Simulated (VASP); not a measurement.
# PbS (Fm-3m) in VASP: notebook

The runs below take PbS through dielectric tensor, with PBE, r2SCAN.

All numbers are computed with VASP 6.6.1; they aren't measurements. Logs are shortened: lines on timing, memory, paths and dates and some standing lists are left out, and cuts for length are marked.

### Step 1. The cell of the first run

The structure is cubic, space group Fm-3m (No. 225). Conventional cell: a = 5.974 Å, b = 5.974 Å, c = 5.974 Å, α = 90.00°, β = 90.00°, γ = 90.00°. Within 3.9 Å of Pb (site symmetry m-3m) lie 6 S at 2.99 Å. S (site symmetry m-3m) has 6 Pb at 2.99 Å within 3.9 Å.

### Step 2. Dielectric tensor, PBE

File INCAR:

```
PREC     = Accurate       # precision mode
ENCUT    = 520            # plane-wave cutoff, eV
EDIFF    = 1E-8           # SCF threshold, eV
ISMEAR   = 0              # smearing method
SIGMA    = 0.01           # smearing width, eV
LREAL    = F              # projectors in reciprocal space
LASPH    = T              # aspherical terms in the spheres
NELM     = 100            # most SCF steps
ALGO     = Normal         # electronic algorithm
ISIF     = 2              # what is computed and relaxed
LWAVE    = F              # write WAVECAR
LCHARG   = F              # write CHGCAR
GGA      = PE             # functional
LEPSILON = T              # dielectric tensor by DFPT
```

File KPOINTS:

```
regular mesh
0
Gamma
  6 6 6
```

File POSCAR:

```
PbS
1.0
    0.0000000000      2.9872321667      2.9872321667
    2.9872321667      0.0000000000      2.9872321667
    2.9872321667      2.9872321667      0.0000000000
Pb S
1 1
Direct
    0.0000000000      0.0000000000      0.0000000000
    0.5000000000      0.5000000000      0.5000000000
```

Potentials or basis: VASP PAW PBE potentials, release 64 (Pb_d, S).

Launch:

```sh
> cat potpaw_PBE.64/Pb_d/POTCAR potpaw_PBE.64/S/POTCAR > POTCAR
> mpirun -np 1 vasp_std > vasp.out
```

OUTCAR:

```text
PREC = Accurate
   ENCUT = 520
   EDIFF = 1E-8
   ISMEAR = 0
   LREAL = F
   LASPH = T
   NELM = 100
   ISIF = 2
   GGA = PE
   LEPSILON = T

 ion  position               nearest neighbor table
   1  0.000  0.000  0.000-   2 2.99   2 2.99   2 2.99   2 2.99   2 2.99   2 2.99
   2  0.500  0.500  0.500-   1 2.99   1 2.99   1 2.99   1 2.99   1 2.99   1 2.99

  LATTYP: Found a face centered cubic cell.
 ALAT       =     5.9744643334

  Lattice vectors:

 A1 = (   0.0000000000,   2.9872321667,   2.9872321667)
 A2 = (   2.9872321667,   0.0000000000,   2.9872321667)
 A3 = (   2.9872321667,   2.9872321667,   0.0000000000)

Analysis of symmetry for initial positions (statically):
=====================================================================
 Subroutine PRICEL returns:
 Original cell was already a primitive cell.

 Routine SETGRP: Setting up the symmetry group for a
 face centered cubic supercell.

 Subroutine GETGRP returns: Found 48 space group operations
 (whereof 48 operations were pure point group operations)
 out of a pool of 48 trial point group operations.

The static configuration has the point symmetry O_h .

Analysis of symmetry for dynamics (positions and initial velocities):
=====================================================================
 Subroutine PRICEL returns:
 Original cell was already a primitive cell.

 Routine SETGRP: Setting up the symmetry group for a
 face centered cubic supercell.

 Subroutine GETGRP returns: Found 48 space group operations
 (whereof 48 operations were pure point group operations)
 out of a pool of 48 trial point group operations.

The dynamic configuration has the point symmetry O_h .

 Subroutine INISYM returns: Found 48 space group operations
 (whereof 48 operations are pure point group operations),
 and found     1 'primitive' translations

----------------------------------------------------------------------------------------

                                     Primitive cell

  volume of cell :      53.3135

  direct lattice vectors                    reciprocal lattice vectors
     0.000000000  2.987232167  2.987232167    -0.167379022  0.167379022  0.167379022
     2.987232167  0.000000000  2.987232167     0.167379022 -0.167379022  0.167379022
     2.987232167  2.987232167  0.000000000     0.167379022  0.167379022 -0.167379022

  length of vectors
     4.224584244  4.224584244  4.224584244     0.289908971  0.289908971  0.289908971

  position of ions in fractional coordinates (direct lattice)
     0.000000000  0.000000000  0.000000000
     0.500000000  0.500000000  0.500000000

  ion indices of the primitive-cell ions
   primitive index   ion index
                 1           1
                 2           2

----------------------------------------------------------------------------------------

 KPOINTS: regular mesh

Automatic generation of k-mesh.
 Grid dimensions read from file:
 generate k-points for:    6    6    6

 Generating k-lattice:

  Cartesian coordinates                     Fractional coordinates (reciprocal lattice)
    -0.027896504  0.027896504  0.027896504     0.166666667  0.000000000  0.000000000
     0.027896504 -0.027896504  0.027896504     0.000000000  0.166666667  0.000000000
     0.027896504  0.027896504 -0.027896504     0.000000000  0.000000000  0.166666667

  Length of vectors
     0.048318162  0.048318162  0.048318162

  Shift w.r.t. Gamma in fractional coordinates (k-lattice)
     0.000000000  0.000000000  0.000000000

 Subroutine IBZKPT returns following result:
 ===========================================

 Found     16 irreducible k-points:

 Following reciprocal coordinates:
            Coordinates               Weight
  0.000000  0.000000  0.000000      1.000000
  0.166667  0.000000  0.000000      8.000000
  0.333333  0.000000  0.000000      8.000000
  0.500000  0.000000  0.000000      4.000000
  0.166667  0.166667  0.000000      6.000000
  0.333333  0.166667  0.000000     24.000000
[... 8 lines left out ...]
 -0.333333  0.333333  0.166667     24.000000
 -0.333333  0.500000  0.166667     12.000000
   k-points           NKPTS =     16   k-points in BZ     NKDIM =     16   number of bands    NBANDS=     14
   number of dos      NEDOS =    301   number of ions     NIONS =      2
   total plane-waves  NPLWV =  32768
   dimension x,y,z NGX =    32 NGY =   32 NGZ =   32
   dimension x,y,z NGXF=    64 NGYF=   64 NGZF=   64
   ions per type =               1   1
[... 18 lines left out ...]
   ISIF   =      2    stress and relaxation
   ISYM   =      2    0-nonsym 1-usesym 2-fastsym
   POTIM  = 0.5000    time-step for ionic-motion
   TEBEG  =    0.0;   TEEND  =   0.0 temperature during run
   PSTRESS=    0.0 pullay stress
   NELECT =      20.0000    total number of electrons
   NUPDOWN=      -1.0000    fix difference up-down
   EMIN   =  10.00;   EMAX   =-10.00  energy-range for DOS
   EFERMI =   0.00;   METHOD = LEGACY
   ISMEAR =     0;   SIGMA  =   0.01  broadening in eV -4-tet -1-fermi 0-gaus
   EFERMI_NEDOS =   21; number of points for ismear=-14 and -15
   IALGO  =     38    algorithm
   IMIX   =      4    mixing-type and parameters
     AMIX     =   0.40;   BMIX     =  1.00
     AMIX_MAG =   1.60;   BMIX_MAG =  1.00
  volume/ion in A,a.u.               =      26.66       179.89
  Fermi-wavevector in a.u.,A,eV,Ry     =   1.180699  2.231198 18.967203  1.394050
  Thomas-Fermi vector in A             =   2.316986
   LORBIT       =      0    0 simple, 1 ext, 2 COOP (PROOUT), +10 PAW based schemes
   GGA     = PE    functional components
   LHFCALC =     F    Hartree Fock is set to
   AEXX    =    0.0000 exact exchange contribution
   IVDW    =     0    specifies the selected vdW correction
   LEPSILON=     T    determine dielectric tensor
   LRPA    =     F    only Hartree local field effects (RPA)
 non-spin polarized calculation
 Gauss-broadening in eV      SIGMA  =   0.01
  energy-cutoff  :      520.00
  volume of cell :       53.31
 maximum number of plane-waves:      1459
   NGX = 15   NGY = 15   NGZ = 15

--------------------------------------- Ionic step        1  -------------------------------------------

 number of electron      20.0000001 magnetization

 E-fermi :   5.6290     XC(G=0):  -9.5815

 val. band max:        5.5156352294   @ k =   0.5000   0.0000   0.0000
 cond. band min:       5.9583154635   @ k =   0.5000   0.0000   0.0000
 fundamental gap:      0.4426802341
 Fermi energy:         5.6290456515

 k-point     1 :       0.0000    0.0000    0.0000
  band No.  band energies     occupation
      1     -11.2496      2.00000
      2     -11.2496      2.00000
      3     -11.2496      2.00000
      4     -11.2328      2.00000
      5     -11.2328      2.00000
      6      -7.8660      2.00000
      7      -0.5362      2.00000
      8       3.4718      2.00000
      9       3.4718      2.00000
     10       3.4718      2.00000
     11      10.6885      0.00000
     12      10.6885      0.00000
     13      10.6885      0.00000
     14      12.3248      0.00000
[... 241 lines left out ...]
      1     -11.3421      2.00000
      2     -11.2538      2.00000
      3     -11.2241      2.00000
      4     -11.2142      2.00000
      5     -11.1936      2.00000
      6      -6.2538      2.00000
      7      -2.1808      2.00000
      8       0.8840      2.00000
      9       1.7219      2.00000
     10       3.8072      2.00000
     11       8.6890      0.00000
     12       9.8318      0.00000
     13      10.6001      0.00000
     14      12.3672      0.00000

  FORCE on cell =-STRESS in cart. coord.  units (eV):
  Direction    XX          YY          ZZ          XY          YZ          ZX
  --------------------------------------------------------------------------------------
  -------------------------------------------------------------------------------------
  Total        0.2834050      0.2834050      0.2834050     -0.0000000      0.0000000      0.0000000
  in kB        8.5168918      8.5168918      8.5168918     -0.0000000      0.0000000      0.0000000
  external PRESSURE =       8.5168918 kB  Pullay stress =       0.0000000 kB

 VOLUME and BASIS-vectors are now :
 -----------------------------------------------------------------------------
  energy-cutoff  :      520.00
  volume of cell :       53.31
      direct lattice vectors                 reciprocal lattice vectors
     0.000000000  2.987232167  2.987232167    -0.167379022  0.167379022  0.167379022
     2.987232167  0.000000000  2.987232167     0.167379022 -0.167379022  0.167379022
     2.987232167  2.987232167  0.000000000     0.167379022  0.167379022 -0.167379022

 POSITION                                       TOTAL-FORCE (eV/Angst)
 -----------------------------------------------------------------------------------
      0.00000      0.00000      0.00000         0.000000     -0.000000     -0.000000
      2.98723      2.98723      2.98723        -0.000000      0.000000      0.000000
 -----------------------------------------------------------------------------------
    total drift:                                0.000000     -0.000000     -0.000000

  FREE ENERGIE OF THE ION-ELECTRON SYSTEM (eV)
  ---------------------------------------------------
  free  energy   TOTEN  =        -8.7686298611 eV

  energy  without entropy=       -8.7686298611  energy(sigma->0) =       -8.76862986

 HEAD OF MICROSCOPIC STATIC DIELECTRIC TENSOR (INDEPENDENT PARTICLE, excluding Hartree and local field effects)
 ------------------------------------------------------
          24.409142     0.000000     0.000000
           0.000000    24.409142     0.000000
           0.000000    -0.000000    24.409142
 ------------------------------------------------------

 Free energy of the ion-electron system (eV)
  ---------------------------------------------------
  ---------------------------------------------------
  free energy    TOTEN  =        -3.53802858 eV

  energy without entropy =       -3.53802858

------------------------ aborting loop because EDIFF is reached ----------------------------------------

--------------------------------------- Ionic step        2  -------------------------------------------

------------------------ aborting loop because EDIFF is reached ----------------------------------------

--------------------------------------- Ionic step        3  -------------------------------------------

 Free energy of the ion-electron system (eV)
  ---------------------------------------------------
  ---------------------------------------------------
  free energy    TOTEN  =        -3.53802452 eV

  energy without entropy =       -3.53802452

------------------------ aborting loop because EDIFF is reached ----------------------------------------

 PIEZOELECTRIC TENSOR FIELD DIRECTION 3  (e Angst)
 -----------------------------------------------------------------------------
     0.00268  0.00000 -0.00000           (  0.00001  0.00000 -0.00000)
     0.00000  0.00268  0.00000           (  0.00000  0.00001  0.00000)
    -0.00000 -0.00000  0.00002           ( -0.00000  0.00000  0.00003)

 PIEZOELECTRIC TENSOR FIELD DIRECTION 3  (C/m^2)
 -----------------------------------------------------------------------------
     0.00081  0.00000 -0.00000
     0.00000  0.00081  0.00000
    -0.00000 -0.00000  0.00001

 MACROSCOPIC STATIC DIELECTRIC TENSOR (including local field effects in DFT)
 ------------------------------------------------------
          23.738224     0.000000     0.000000
          -0.000000    23.738224     0.000000
          -0.000000    -0.000000    23.738224
 ------------------------------------------------------

 PIEZOELECTRIC TENSOR (including local field effects)  for field in x, y, z        (e  Angst)
          XX          YY          ZZ          XY          YZ          ZX
  --------------------------------------------------------------------------------
  x     0.00000     0.00000     0.00000     0.00000     0.00000     0.00000
  y     0.00000     0.00000     0.00000     0.00000     0.00000     0.00000
  z     0.00000     0.00000     0.00000     0.00000     0.00000     0.00000

 PIEZOELECTRIC TENSOR (including local field effects)  for field in x, y, z        (C/m^2)
          XX          YY          ZZ          XY          YZ          ZX
  --------------------------------------------------------------------------------
  x     0.00000     0.00000     0.00000     0.00000     0.00000     0.00000
  y     0.00000     0.00000     0.00000     0.00000     0.00000     0.00000
  z     0.00000     0.00000     0.00000     0.00000     0.00000     0.00000

 BORN EFFECTIVE CHARGES (including local field effects) (in |e|, cummulative output)
 ---------------------------------------------------------------------------------
 ion    1
    1     3.55584     0.00000     0.00000
    2     0.00000     3.55584     0.00000
    3     0.00000     0.00000     3.55584
 ion    2
    1    -3.55584     0.00000     0.00000
    2     0.00000    -3.55584     0.00000
    3     0.00000     0.00000    -3.55584
```

Wall time 1.7 min (1 thread of Intel Xeon Platinum 8488C (Sapphire Rapids), shared host); peak memory 0.23 GiB.

Results:

| Property | Result |
| --- | --- |
| Band gap on the k mesh | 0.44 eV |
| Electronic dielectric tensor (diagonal) | 23.74 |
| Born charges (mean of the diagonal) | Pb +3.56; S -3.56 e |

Electronic dielectric tensor:
```
23.74  0.00  0.00
 0.00 23.74  0.00
 0.00  0.00 23.74
```

Born effective charge tensors (e):
atom 1, Pb
```
3.56 0.00 0.00
0.00 3.56 0.00
0.00 0.00 3.56
```
atom 2, S
```
-3.56  0.00  0.00
 0.00 -3.56  0.00
 0.00  0.00 -3.56
```

Caveat: the gap is small at this level, so the dielectric constant is sensitive to it; spin-orbit coupling is left out, which moves the levels of the heavy elements. A k mesh can miss the band edges.

### Step 3. Dielectric tensor, r2SCAN

File INCAR:

```
  ALGO = Normal
  EDIFF = 1E-8
  ENCUT = 520
  ISIF = 2
  ISMEAR = 0
  LASPH = T
  LCALCEPS = T
  LCHARG = F
  LMIXTAU = T
  LREAL = F
  LWAVE = F
  METAGGA = R2SCAN
  NELM = 60
  PREC = Accurate
  SIGMA = 0.01
```

File KPOINTS:

```
k-points
0
Gamma
  6 6 6
```

POSCAR is that of step 2.

Potentials or basis: VASP PAW PBE potentials, release 64 (Pb_d, S).

Launch:

```sh
> cat potpaw_PBE.64/Pb_d/POTCAR potpaw_PBE.64/S/POTCAR > POTCAR
> mpirun -np 1 vasp_std > vasp.out
```

OUTCAR:

```text
EDIFF = 1E-8
   ENCUT = 520
   ISIF = 2
   ISMEAR = 0
   LASPH = T
   LREAL = F
   METAGGA = R2SCAN
   NELM = 60
   PREC = Accurate

 ion  position               nearest neighbor table
   1  0.000  0.000  0.000-   2 2.99   2 2.99   2 2.99   2 2.99   2 2.99   2 2.99
   2  0.500  0.500  0.500-   1 2.99   1 2.99   1 2.99   1 2.99   1 2.99   1 2.99

  LATTYP: Found a face centered cubic cell.
 ALAT       =     5.9744643334

  Lattice vectors:

 A1 = (   0.0000000000,   2.9872321667,   2.9872321667)
[... 625 lines left out ...]
    2    -0.00000    -4.33670     0.00000
    3    -0.00000    -0.00000    -4.33670

  FORCE on cell =-STRESS in cart. coord.  units (eV):
  Direction    XX          YY          ZZ          XY          YZ          ZX
  --------------------------------------------------------------------------------------
  -------------------------------------------------------------------------------------
  Total       -0.0118170     -0.0118170     -0.0118170      0.0000000      0.0000000      0.0000000
  in kB       -0.3551250     -0.3551250     -0.3551250      0.0000000      0.0000000      0.0000000
  external PRESSURE =      -0.3551250 kB  Pullay stress =       0.0000000 kB

 VOLUME and BASIS-vectors are now :
 -----------------------------------------------------------------------------
  energy-cutoff  :      520.00
  volume of cell :       53.31
      direct lattice vectors                 reciprocal lattice vectors
     0.000000000  2.987232167  2.987232167    -0.167379022  0.167379022  0.167379022
     2.987232167  0.000000000  2.987232167     0.167379022 -0.167379022  0.167379022
     2.987232167  2.987232167  0.000000000     0.167379022  0.167379022 -0.167379022

 POSITION                                       TOTAL-FORCE (eV/Angst)
 -----------------------------------------------------------------------------------
      0.00000      0.00000      0.00000         0.000000      0.000000      0.000000
      2.98723      2.98723      2.98723         0.000000      0.000000      0.000000
 -----------------------------------------------------------------------------------
    total drift:                                0.000000     -0.000000     -0.000000

  FREE ENERGIE OF THE ION-ELECTRON SYSTEM (eV)
  ---------------------------------------------------
  free  energy   TOTEN  =       -65.6133807482 eV

  energy  without entropy=      -65.6133807482  energy(sigma->0) =      -65.61338075
```

Wall time 40 min (1 thread of Intel Xeon Platinum 8488C (Sapphire Rapids), shared host); peak memory 0.37 GiB.

Results:

| Quantity | Value |
| --- | --- |
| Band gap on the k mesh | 0.70 eV |
| Electronic dielectric tensor (diagonal) | 13.85 |
| Born charges (mean of the diagonal) | Pb +4.34; S -4.34 e |

Levels at points of the mesh, in eV from the valence-band top:
```csv
k point,band 8,band 9,band 10,band 11,band 12,band 13
"(0.00, 0.00, 0.00)",-2.20,-2.20,-2.20,5.51,5.51,5.51
"(0.50, 0.00, 0.00)",-1.81,-1.81,0.00,0.70,2.25,2.25
"(0.50, 0.50, 0.00)",-5.17,-3.45,-3.45,4.26,5.95,6.03
```

Electronic dielectric tensor:
```
13.85  0.00  0.00
 0.00 13.85  0.00
 0.00  0.00 13.85
```

Born effective charge tensors (e):
atom 1, Pb
```
4.34 0.00 0.00
0.00 4.34 0.00
0.00 0.00 4.34
```
atom 2, S
```
-4.34  0.00  0.00
 0.00 -4.34  0.00
 0.00  0.00 -4.34
```

Dipole moments of the cell (e·Å, modulo the quantum; the electronic one includes what the last applied field induces): ionic -17.923, -17.923, -17.923; electronic 0.000, 0.000, 0.038

Caveat: the PAW data sets were made with another functional, which shifts forces and pressure a little; spin-orbit coupling is left out, which moves the levels of the heavy elements. A k mesh can miss the band edges.

The gap in the log of VASP goes by the Fermi energy; the results here count the filled bands.

Checking the settings:

There is a warning in the output of one of the VASP runs behind these results (PbS, r2SCAN, 6×6×6 mesh):

```
One or more components of EFIELD_PEAD are too large for comfort. In
all probability, you are too near to the onset of Zener tunneling.
Possible SOLUTIONS:
) Choose a smaller electric field.
) Use a less dense grid of k-points.
```

The finite field is too strong for this gap and k mesh. Near the onset of Zener tunnelling the polarised state is no longer stable, and the response needn't be linear. A weaker field also needs a tight EDIFF, as the signal shrinks with it.

The run was repeated with this line in the INCAR, all else as before:

```
EFIELD_PEAD = 0.002 0.002 0.002
```

The warning no longer appears.

|  | first run | second run |
| --- | --- | --- |
| electronic dielectric constant, mean of the diagonal | 13.85 | 13.69 |
| largest Born charge in size, mean of the diagonal (e) | 4.34 | 4.40 |

With the change the largest Born charge rises by 0.06 e and the dielectric constant falls by 0.16 (1.2 %). The weaker field's signal is nearer the noise of the electronic convergence, so the difference is a guide to the uncertainty rather than a correction.

Both runs used VASP 6.6.1, the later one in a build with local bug fixes that don't change this comparison. The second took 14 min on one core of an Intel Xeon 6975P-C, on a shared host.
